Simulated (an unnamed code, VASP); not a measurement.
# Mo2N in two plane-wave programs

Wanted: the spread between two codes on one cell, functional and k mesh. The cell is taken from a series of runs on this material, whose earlier steps may have relaxed, scaled, displaced or heated it; both programs get it as it stands.

Main program and level: unnamed code; plane waves, with VASP 6.6.1 beside it; PBE.

## Step 1: Set-up

The cell holds 3 atoms: 1 N and 2 Mo. Its edges and angles: a = 2.885 Å, b = 2.822 Å, c = 28.600 Å, α = 90.0°, β = 90.0°, γ = 120.7°. Vacuum lies along c.

## Step 2: VASP: zone-centre phonons, PBE

Second derivatives magnify differences that forces hide, and they need a tight electronic threshold.

Lines of VASP's logs that name or quote its potential files are left out.

INCAR reads:

```
SYSTEM = Mo2N
PREC = Accurate
ENCUT = 600
EDIFF = 1E-08
NELM = 120
ISMEAR = 1
SIGMA = 0.2
LREAL = .FALSE.
ALGO = Normal
GGA = PE
NBANDS = 22
LASPH = .TRUE.
LORBIT = 11
LWAVE = .FALSE.
LCHARG = .FALSE.
ISIF = 2
LDIPOL = .TRUE.
IDIPOL = 3
DIPOL = 0.5 0.5 0.35
LVHAR = .TRUE.
IBRION = 8
GGA_COMPAT = .FALSE.
NELMDL = -8
KPAR = 2
```

POSCAR reads:

```
Mo2N
1.0
    2.8851798054      0.0000000000      0.0000000000
   -1.4425899027      2.4258631126      0.0000000000
    0.0000000000      0.0000000000     28.6000000000
N Mo
1 2
Direct
    0.0000000000      0.0000000000      0.3496503497
    0.3378973203      0.6757946407      0.3966290006
    0.6621026796      0.3242053593      0.3026716988
```

KPOINTS reads:

```
Automatic mesh
0
Gamma
18 18 1
0 0 0
```

PAW data sets: N and Mo_sv (PBE family, release 64).

The run is started by

```console
> mpirun -np 2 vasp_std
```

Numbers of over 12 decimals in the logs are rounded to 6 here.

Log:

```text
[banner, memory and clock lines left out]
running    2 mpi-ranks, on    1 nodes
 distrk:  each k-point on    1 cores,    2 groups
 distr:  one band on    1 cores,    1 groups

 POSCAR found type information on POSCAR N Mo
 POSCAR found :  2 types and       3 ions
 LDA part: xc-table for (Slater+PW92), standard interpolation
 POSCAR, INCAR and KPOINTS ok, starting setup
 FFT: planning ... GRIDC
 FFT: planning ... GRID_SOFT
 FFT: planning ... GRID
 WAVECAR not read
 entering main loop
       N       E                     dE             d eps       ncg     rms          rms(c)
DAV:   1     0.316648665158E+03    0.31665E+03   -0.19590E+04  5316   0.134E+03
DAV:   2    -0.112186660107E+02   -0.32787E+03   -0.31710E+03  5164   0.355E+02
DAV:   3    -0.311355344419E+02   -0.19917E+02   -0.19092E+02  5154   0.782E+01
DAV:   4    -0.318273688758E+02   -0.69183E+00   -0.67252E+00  4982   0.131E+01
DAV:   5    -0.318510971122E+02   -0.23728E-01   -0.23516E-01  5130   0.191E+00
DAV:   6    -0.318520094597E+02   -0.91235E-03   -0.91181E-03  5350   0.305E-01
DAV:   7    -0.318520225371E+02   -0.13077E-04   -0.13076E-04  5140   0.335E-02
DAV:   8    -0.318520227960E+02   -0.25891E-06   -0.25898E-06  5292   0.481E-03    0.293E+01
DAV:   9    -0.285310983970E+02    0.33209E+01   -0.22851E+01  4696   0.325E+01    0.841E+00
DAV:  10    -0.281739256217E+02    0.35717E+00   -0.36147E+00  4630   0.118E+01    0.666E+00
DAV:  11    -0.280269597067E+02    0.14697E+00   -0.73467E-01  4544   0.636E+00    0.524E-01
DAV:  12    -0.280247907530E+02    0.21690E-02   -0.36361E-02  4618   0.155E+00    0.245E-01
DAV:  13    -0.280241163421E+02    0.67441E-03   -0.20339E-03  5312   0.354E-01    0.835E-02
DAV:  14    -0.280238829050E+02    0.23344E-03   -0.31856E-04  4884   0.119E-01    0.383E-02
[...]
DAV:  22    -0.280240622710E+02   -0.10047E-04   -0.53676E-07  3696   0.189E-03    0.398E-04
DAV:  23    -0.280240676865E+02   -0.54155E-05   -0.20943E-07  3740   0.139E-03    0.267E-04
DAV:  24    -0.280240699140E+02   -0.22275E-05   -0.74694E-08  3522   0.692E-04    0.105E-04
DAV:  25    -0.280240708738E+02   -0.95980E-06   -0.31754E-08  3062   0.392E-04    0.475E-05
DAV:  26    -0.280240709939E+02   -0.12008E-06   -0.23320E-09  2842   0.174E-04    0.286E-05
DAV:  27    -0.280240710413E+02   -0.47466E-07   -0.55582E-10  2590   0.915E-05    0.945E-06
DAV:  28    -0.280240710554E+02   -0.14087E-07   -0.18143E-10  2590   0.544E-05    0.402E-06
DAV:  29    -0.280240710573E+02   -0.18749E-08    0.18556E-10  2248   0.251E-05
   1 F= -.28024071E+02 E0= -.28023806E+02  d E =-.796477E-03
 Linear response reoptimize wavefunctions to high precision
DAV:   1    -0.280240710583E+02   -0.95952E-09    0.23335E-10  2422   0.141E-05
DAV:   2    -0.280240710583E+02    0.10914E-10    0.25337E-10  2206   0.585E-06
 Linear response DOF=           6
 Linear response progress:
  Degree of freedom:   1/  6
       N       E                     dE             d eps       ncg     rms          rms(c)
RMM:   1    -0.239803998002E+00   -0.23980E+00    0.49932E-02  8556   0.237E+00
RMM:   2    -0.225888239478E+00    0.13916E-01   -0.19956E-02  6293   0.602E-01    0.281E-01
RMM:   3    -0.227104687473E+00   -0.12164E-02   -0.35515E-03  6807   0.213E-01    0.150E-01
RMM:   4    -0.228682010928E+00   -0.15773E-02   -0.75824E-04  6612   0.135E-01    0.274E-02
RMM:   5    -0.228705014992E+00   -0.23004E-04   -0.66197E-05  7616   0.357E-02    0.634E-03
RMM:   6    -0.228659790822E+00    0.45224E-04   -0.62407E-06  7328   0.859E-03    0.221E-03
RMM:   7    -0.228655114363E+00    0.46765E-05   -0.70513E-07  6990   0.292E-03    0.502E-04
RMM:   8    -0.228661382725E+00   -0.62684E-05   -0.27776E-07  7848   0.102E-03    0.236E-04
RMM:   9    -0.228662928874E+00   -0.15461E-05   -0.36062E-08  7426   0.312E-04    0.702E-05
RMM:  10    -0.228662150696E+00    0.77818E-06   -0.63227E-08  7636   0.117E-04    0.151E-05
RMM:  11    -0.228662179295E+00   -0.28599E-07   -0.56169E-08  7229   0.395E-05    0.437E-06
RMM:  12    -0.228662156227E+00    0.23068E-07   -0.10356E-08  7614   0.122E-05    0.205E-06
RMM:  13    -0.228662151180E+00    0.50471E-08   -0.94554E-09  6281   0.477E-06    0.569E-07
 first order change of Fermi-energy   0.20268E-02
 force on displaced ion       1 direction 1 :  -2.458   0.000   0.000
 Linear response progress:
  Degree of freedom:   2/  6
[...]
RMM:   5    -0.267312196376E+00   -0.18387E-02   -0.10379E-02  6531   0.411E-01    0.260E-01
RMM:   6    -0.266491943445E+00    0.82025E-03   -0.98137E-04  5672   0.187E-01    0.182E-02
RMM:   7    -0.266489378813E+00    0.25646E-05   -0.12517E-04  7117   0.462E-02    0.920E-03
RMM:   8    -0.266470906002E+00    0.18473E-04   -0.10387E-05  6815   0.114E-02    0.318E-03
RMM:   9    -0.266493698974E+00   -0.22793E-04   -0.36532E-06  7025   0.455E-03    0.197E-03
RMM:  10    -0.266508417782E+00   -0.14719E-04   -0.83421E-07  6646   0.253E-03    0.849E-04
RMM:  11    -0.266519063274E+00   -0.10645E-04   -0.17422E-06  6639   0.240E-03    0.350E-04
RMM:  12    -0.266517044117E+00    0.20192E-05   -0.25186E-07  6799   0.115E-03    0.293E-04
RMM:  13    -0.266513466122E+00    0.35780E-05   -0.26384E-07  7244   0.765E-04    0.175E-04
RMM:  14    -0.266511534112E+00    0.19320E-05    0.69280E-08  7354   0.357E-04    0.928E-05
[...]
RMM:   4    -0.537119885210E+00    0.15755E-02   -0.19542E-03 15507   0.231E-01    0.421E-02
RMM:   5    -0.537174404906E+00   -0.54520E-04   -0.50174E-04 15189   0.960E-02    0.800E-02
RMM:   6    -0.536967865755E+00    0.20654E-03   -0.20738E-04 13839   0.615E-02    0.710E-03
RMM:   7    -0.537091123477E+00   -0.12326E-03   -0.47969E-05 14963   0.258E-02    0.329E-03
RMM:   8    -0.537146201685E+00   -0.55078E-04   -0.37603E-05 15551   0.109E-02    0.169E-03
RMM:   9    -0.537191033564E+00   -0.44832E-04   -0.50566E-05 14869   0.644E-03    0.291E-04
RMM:  10    -0.537187512447E+00    0.35211E-05   -0.38574E-05 16141   0.337E-03    0.174E-04
RMM:  11    -0.537188807298E+00   -0.12949E-05   -0.28988E-05 15790   0.208E-03    0.114E-04
RMM:  12    -0.537189917217E+00   -0.11099E-05   -0.18982E-05 14907   0.143E-03    0.325E-05
RMM:  13    -0.537189397236E+00    0.51998E-06   -0.12462E-05 15246   0.904E-04    0.549E-05
RMM:  14    -0.537189890630E+00   -0.49339E-06   -0.85179E-06 15746   0.606E-04    0.580E-05
[...]
RMM:  19    -0.537191355496E+00   -0.17631E-06   -0.10437E-06 15534   0.983E-05    0.268E-05
RMM:  20    -0.537191667718E+00   -0.31222E-06   -0.71576E-07 15261   0.833E-05    0.113E-05
RMM:  21    -0.537191980568E+00   -0.31285E-06   -0.44435E-07 16214   0.668E-05    0.533E-06
RMM:  22    -0.537191930534E+00    0.50033E-07   -0.27452E-07 15400   0.361E-05    0.165E-06
RMM:  23    -0.537191928806E+00    0.17283E-08   -0.21657E-07 15919   0.236E-05    0.140E-06
RMM:  24    -0.537191908644E+00    0.20162E-07   -0.15708E-07 12119   0.168E-05    0.617E-07
RMM:  25    -0.537191907021E+00    0.16227E-08   -0.11570E-07  8471   0.119E-05    0.964E-07
RMM:  26    -0.537191910353E+00   -0.33320E-08   -0.86781E-08  7368   0.892E-06    0.107E-06
 first order change of Fermi-energy  -0.14940E-02
 force on displaced ion       2 direction 1 :  -2.893   0.007   0.011
 Linear response progress:
  Degree of freedom:   5/  6
       N       E                     dE             d eps       ncg     rms          rms(c)
RMM:   1    -0.735207845019E+00   -0.73521E+00    0.37713E+00  4206   0.207E+01
RMM:   2    -0.534800943059E+00    0.20041E+00   -0.30202E-01  5825   0.386E+00    0.209E-01
RMM:   3    -0.532965956091E+00    0.18350E-02   -0.12146E-02  7859   0.631E-01    0.116E-01
RMM:   4    -0.531382830831E+00    0.15831E-02   -0.21792E-03  8537   0.238E-01    0.472E-02
RMM:   5    -0.531524402308E+00   -0.14157E-03   -0.44606E-04  8093   0.105E-01    0.996E-02
RMM:   6    -0.531187285557E+00    0.33712E-03   -0.23869E-04  7379   0.690E-02    0.668E-03
RMM:   7    -0.531302154790E+00   -0.11487E-03   -0.50677E-05  8281   0.261E-02    0.335E-03
RMM:   8    -0.531338020812E+00   -0.35866E-04   -0.15434E-05  8476   0.958E-03    0.234E-03
RMM:   9    -0.531401470509E+00   -0.63450E-04   -0.14356E-05  7617   0.651E-03    0.794E-04
RMM:  10    -0.531397212557E+00    0.42580E-05   -0.94167E-06  8255   0.310E-03    0.232E-04
RMM:  11    -0.531396797873E+00    0.41468E-06   -0.42836E-06  9210   0.173E-03    0.121E-04
RMM:  12    -0.531396433070E+00    0.36480E-06   -0.41695E-06  8156   0.103E-03    0.598E-05
RMM:  13    -0.531396780432E+00   -0.34736E-06   -0.22572E-06  8247   0.699E-04    0.336E-05
RMM:  14    -0.531397771406E+00   -0.99097E-06   -0.18238E-06  8137   0.480E-04    0.157E-05
[...]
RMM:  18    -0.531398401274E+00   -0.16115E-06   -0.30842E-07  7996   0.988E-05    0.479E-06
RMM:  19    -0.531398424903E+00   -0.23629E-07   -0.15342E-07  9457   0.651E-05    0.535E-06
RMM:  20    -0.531398472223E+00   -0.47320E-07   -0.11707E-07  7827   0.480E-05    0.222E-06
RMM:  21    -0.531398568034E+00   -0.95811E-07   -0.62719E-08  8052   0.364E-05    0.183E-06
RMM:  22    -0.531398515070E+00    0.52964E-07   -0.46551E-08  7020   0.248E-05    0.256E-06
RMM:  23    -0.531398545876E+00   -0.30806E-07   -0.14713E-08  7394   0.177E-05    0.102E-06
RMM:  24    -0.531398560744E+00   -0.14868E-07   -0.20680E-08  7812   0.128E-05    0.369E-07
RMM:  25    -0.531398568376E+00   -0.76326E-08   -0.59441E-10  6287   0.906E-06    0.160E-07
 first order change of Fermi-energy  -0.61179E-01
 force on displaced ion       2 direction 2 :   0.000  -3.141  -0.104
 Linear response progress:
  Degree of freedom:   6/  6
       N       E                     dE             d eps       ncg     rms          rms(c)
RMM:   1    -0.117982779866E+01   -0.11798E+01    0.37399E+00  5194   0.205E+01
RMM:   2    -0.980620201009E+00    0.19921E+00   -0.45191E-01  5869   0.409E+00    0.212E+00
RMM:   3    -0.367393849689E+01   -0.26933E+01   -0.24313E+00  7967   0.603E+00    0.942E+00
RMM:   4    -0.782504133230E+00    0.28914E+01   -0.12430E+00  8373   0.468E+00    0.624E-01
RMM:   5    -0.773912216369E+00    0.85919E-02   -0.60787E-02  7947   0.107E+00    0.188E-01
RMM:   6    -0.774835554657E+00   -0.92334E-03   -0.75339E-03  8540   0.385E-01    0.619E-02
RMM:   7    -0.775400640554E+00   -0.56509E-03   -0.16849E-03  8673   0.150E-01    0.370E-02
RMM:   8    -0.775521716923E+00   -0.12108E-03    0.25273E-04  8332   0.738E-02    0.148E-02
RMM:   9    -0.775635619263E+00   -0.11390E-03   -0.47840E-05  8073   0.367E-02    0.832E-03
RMM:  10    -0.775769780011E+00   -0.13416E-03   -0.42954E-05  7932   0.216E-02    0.475E-03
RMM:  11    -0.775804290004E+00   -0.34510E-04   -0.11533E-05  8268   0.118E-02    0.169E-03
RMM:  12    -0.775844565634E+00   -0.40276E-04    0.11634E-06  7499   0.866E-03    0.107E-03
RMM:  13    -0.775849977431E+00   -0.54118E-05    0.26930E-06  7948   0.480E-03    0.573E-04
RMM:  14    -0.775839974569E+00    0.10003E-04    0.28201E-06  8495   0.308E-03    0.667E-04
[...]
RMM:  19    -0.775803981914E+00   -0.36185E-06    0.71254E-07  8304   0.359E-04    0.406E-05
RMM:  20    -0.775805260684E+00   -0.12788E-05    0.63702E-08  8151   0.220E-04    0.265E-05
RMM:  21    -0.775806710661E+00   -0.14500E-05    0.69330E-08  7977   0.183E-04    0.212E-05
RMM:  22    -0.775808228307E+00   -0.15176E-05   -0.40392E-08  7783   0.129E-04    0.147E-05
RMM:  23    -0.775808971081E+00   -0.74277E-06   -0.29984E-08  8198   0.790E-05    0.858E-06
RMM:  24    -0.775809272957E+00   -0.30188E-06   -0.31730E-08  7569   0.605E-05    0.205E-06
RMM:  25    -0.775809336303E+00   -0.63346E-07   -0.56623E-08  7753   0.353E-05    0.160E-06
RMM:  26    -0.775809334233E+00    0.20703E-08   -0.46785E-08  7523   0.237E-05    0.138E-06
 first order change of Fermi-energy  -0.40965E+00
 force on displaced ion       2 direction 3 :   0.000  -0.107 -42.504
 Linear response finished
```

Hardware: 2 MPI ranks of Intel Xeon 6975P-C (Granite Rapids), shared host.

Parts of OUTCAR (step 2):

```text
ion  position               nearest neighbor table
   1  0.000  0.000  0.350-   2 2.12   3 2.12   3 2.12   2 2.12   2 2.12   3 2.12
   2  0.338  0.676  0.397-   1 2.12   1 2.12   1 2.12   3 3.11   3 3.17   3 3.17
   3  0.662  0.324  0.303-   1 2.12   1 2.12   1 2.12   2 3.11   2 3.17   2 3.17

  LATTYP: Found a base centered orthorhombic cell.
 ALAT       =     2.8851798054
 B/A-ratio  =     1.6816027258
 C/A-ratio  =     9.9127270843

 Subroutine GETGRP returns: Found  4 space group operations
 (whereof  2 operations were pure point group operations)

The static configuration has the point symmetry C_1h.
 The point group associated with its full space group is C_2h.

 Found     91 irreducible k-points:

   k-points           NKPTS =     91   k-points in BZ     NKDIM =     91   number of bands    NBANDS=     22

   dimension x,y,z NGX =    24 NGY =   24 NGZ =  240
   dimension x,y,z NGXF=    48 NGYF=   48 NGZF=  480

   ENCUT  =  600.0 eV  44.10 Ry    6.64 a.u.   5.76  5.64 57.12*2*pi/ulx,y,z

   NELECT =      33.0000    total number of electrons

 k-points in reciprocal lattice and weights: Automatic mesh
   0.00000000  0.00000000  0.00000000       0.003
   0.05555556 -0.00000000  0.00000000       0.012
   0.11111111 -0.00000000  0.00000000       0.012
   0.16666667  0.00000000  0.00000000       0.012
   0.22222222  0.00000000  0.00000000       0.012
   0.27777778  0.00000000  0.00000000       0.012
   0.33333333  0.00000000  0.00000000       0.012
   0.38888889  0.00000000  0.00000000       0.012
   0.44444444  0.00000000  0.00000000       0.012
[...]
0.11111111  0.44444444  0.00000000       0.006
   0.00000000  0.50000000  0.00000000       0.003

 dipolmoment           0.000000      0.000000     -0.000000 electrons x Angstroem

 average (electrostatic) potential at core
       1 -72.4939       2 -83.9687       3 -83.9687

  Total       -0.9482137     -0.2514282      0.0566687      0.0000000     -0.0004842      0.0000000
  in kB       -7.5894724     -2.0124231      0.4535746      0.0000000     -0.0038756      0.0000000
  external PRESSURE =      -3.0494403 kB  Pullay stress =       0.0000000 kB

  energy-cutoff  :      600.00
  volume of cell :      200.17
      direct lattice vectors                 reciprocal lattice vectors
     2.885179805  0.000000000  0.000000000     0.346598849  0.206112207  0.000000000
    -1.442589903  2.425863113  0.000000000     0.000000000  0.412224414  0.000000000
     0.000000000  0.000000000 28.600000000     0.000000000  0.000000000  0.034965035

 POSITION                                       TOTAL-FORCE (eV/Angst)
 -----------------------------------------------------------------------------------
      0.00000      0.00000     10.00000         0.000000      0.000000     -0.000000
     -0.00000      1.63939     11.34359         0.000000     -0.000171      0.044333
      1.44259      0.78648      8.65641        -0.000000      0.000171     -0.044333
 -----------------------------------------------------------------------------------
    total drift:                                0.000000      0.000001      0.000006

 Eigenvectors and eigenvalues of the dynamical matrix
 ----------------------------------------------------

   1 f  =   20.182701 THz   126.811649 2PiTHz  673.222431 cm-1    83.468906 meV
             X         Y         Z           dx          dy          dz
      0.000000  0.000000 10.000000     0.000000   -0.021439   -0.559844
     -0.000000  1.639385 11.343589     0.000000    0.004228    0.585696
      1.442590  0.786478  8.656411    -0.000000    0.004228    0.585696

   2 f  =    6.785313 THz    42.633380 2PiTHz  226.333686 cm-1    28.061788 meV
             X         Y         Z           dx          dy          dz
      0.000000  0.000000 10.000000    -0.965352    0.000000   -0.000000
     -0.000000  1.639385 11.343589     0.184521   -0.000000   -0.000000
      1.442590  0.786478  8.656411     0.184521    0.000000    0.000000

   3 f  =    5.729099 THz    35.996988 2PiTHz  191.102159 cm-1    23.693637 meV
             X         Y         Z           dx          dy          dz
      0.000000  0.000000 10.000000    -0.000000    0.965687    0.004391
     -0.000000  1.639385 11.343589     0.000000   -0.182401    0.021089
      1.442590  0.786478  8.656411    -0.000000   -0.182401    0.021089

   4 f  =    5.686915 THz    35.731940 2PiTHz  189.695064 cm-1    23.519180 meV
             X         Y         Z           dx          dy          dz
      0.000000  0.000000 10.000000    -0.000000    0.000000    0.000000
     -0.000000  1.639385 11.343589     0.000000   -0.010996    0.707021
      1.442590  0.786478  8.656411    -0.000000    0.010996   -0.707021

   5 f  =    3.715961 THz    23.348070 2PiTHz  123.951107 cm-1    15.367972 meV
             X         Y         Z           dx          dy          dz
      0.000000  0.000000 10.000000    -0.000000   -0.000000   -0.000000
     -0.000000  1.639385 11.343589     0.000000    0.707021    0.010996
      1.442590  0.786478  8.656411    -0.000000   -0.707021   -0.010996

   6 f  =    3.406582 THz    21.404184 2PiTHz  113.631334 cm-1    14.088484 meV
             X         Y         Z           dx          dy          dz
      0.000000  0.000000 10.000000    -0.000000    0.000000   -0.000000
     -0.000000  1.639385 11.343589     0.707107   -0.000000   -0.000000
      1.442590  0.786478  8.656411    -0.707107    0.000000    0.000000

   7 f/i=    0.001226 THz     0.007706 2PiTHz    0.040909 cm-1     0.005072 meV
             X         Y         Z           dx          dy          dz
      0.000000  0.000000 10.000000     0.260953    0.000000   -0.000000
     -0.000000  1.639385 11.343589     0.682607    0.000000   -0.000000
      1.442590  0.786478  8.656411     0.682607    0.000000   -0.000000

   8 f/i=    0.015999 THz     0.100527 2PiTHz    0.533681 cm-1     0.066168 meV
             X         Y         Z           dx          dy          dz
      0.000000  0.000000 10.000000     0.000000   -0.258082    0.000095
     -0.000000  1.639385 11.343589     0.000000   -0.683152    0.000253
      1.442590  0.786478  8.656411     0.000000   -0.683152    0.000253

   9 f/i=   17.446769 THz   109.621281 2PiTHz  581.961565 cm-1    72.154006 meV
             X         Y         Z           dx          dy          dz
      0.000000  0.000000 10.000000     0.000000   -0.019573    0.828587
     -0.000000  1.639385 11.343589     0.000000    0.003901    0.395620
      1.442590  0.786478  8.656411     0.000000    0.003901    0.395620

 ELASTIC MODULI CONTR FROM IONIC RELAXATION (kBar)
 Direction    XX          YY          ZZ          XY          YZ          ZX
 --------------------------------------------------------------------------------
 XX        -336.8825   -266.8330   -299.7101      0.0000     49.1034     -0.0000
 YY        -266.8330   -381.4639   -311.8981      0.0000    -54.2826     -0.0000
 ZZ        -299.7101   -311.8981   -299.2731      0.0000      2.8754     -0.0000
 XY           0.0000      0.0000      0.0000    -72.2366      0.0000     80.9313
 YZ          49.1034    -54.2826      2.8754      0.0000    -58.1916     -0.0000
 ZX          -0.0000     -0.0000     -0.0000     80.9313     -0.0000    -90.6725
 --------------------------------------------------------------------------------

 vacuum level on the upper side and lower side of the slab         3.283         3.283
```

This run has no spin polarisation, so a moment on Mo, if there is one, isn't seen. Its electron count is odd, so without a moment it is a metal by construction. Energies printed during the response cycles are not total energies of the cell.

## Rerun: the dipole correction in a response run

The input of VASP's phonon run in step 2 combines linear response (IBRION = 8) with the dipole correction (LDIPOL). VASP doesn't warn of that, but in this version the combination can spoil the modes that move atoms along the normal. The modes show it: a free slab can be moved in any direction at no cost, so three of them must be zero, yet only two lie within 10 cm⁻¹ of zero.

The rerun leaves the dipole correction out. Changes to INCAR:

```diff
-LDIPOL = .TRUE.
-IDIPOL = 3
-DIPOL = 0.5 0.5 0.35
-LVHAR = .TRUE.
-KPAR = 2
+KPAR = 8
```

KPAR shares the k points among the ranks. Before and after:

| run | LDIPOL |
| --- | --- |
| first run | on |
| rerun | off |
| finite displacements | on |

The modes in cm⁻¹, with imaginary ones negative and each column sorted, so that a row need not be the same vibration throughout:

| no. | first run | rerun | finite displacements |
| --- | --- | --- | --- |
| 1 | -582.0 | -0.6 | -0.2 |
| 2 | -0.5 | 0.0 | -0.2 |
| 3 | 0.0 | 0.0 | 0.0 |
| 4 | 113.6 | 113.6 | 113.2 |
| 5 | 124.0 | 123.9 | 123.7 |
| 6 | 189.7 | 190.1 | 188.1 |
| 7 | 191.1 | 190.2 | 190.0 |
| 8 | 226.3 | 226.3 | 226.1 |
| 9 | 673.2 | 612.0 | 612.1 |

Finite displacements (IBRION = 6) are an independent check, and do work with the dipole correction. Row by row, the rerun and that check differ by at most 2.1 cm⁻¹. Differences are taken before rounding. The first run was on 2 MPI ranks of Intel Xeon 6975P-C (Granite Rapids), shared host. The new runs used another build of VASP 6.6.1, on 8 MPI ranks of AMD EPYC (Zen 4) in a virtual machine, shared host.

Row by row, the first run and the rerun differ most at no. 1 (-582.0 against -0.6 cm⁻¹) and no. 9 (673.2 against 612.0 cm⁻¹). These values supersede the first ones. Other numbers and conclusions above still rest on the first settings, and may be off too.

[end of part 1 of 2]

[Lines on the potential files, build, host, timing and source positions are cut from VASP's logs without a mark.]

[Logs are printed without paths, hosts, clocks, repeated set-up lines and the standing remarks that a program may print on its own settings, such as how far it seeks lower states.]

[Hosts, paths, dates, database ids (printed as entryN), source tags and the programs' standing remarks are cut or masked in the printed files.]

[VASP runs that did not converge can be left out without a line of their own.]
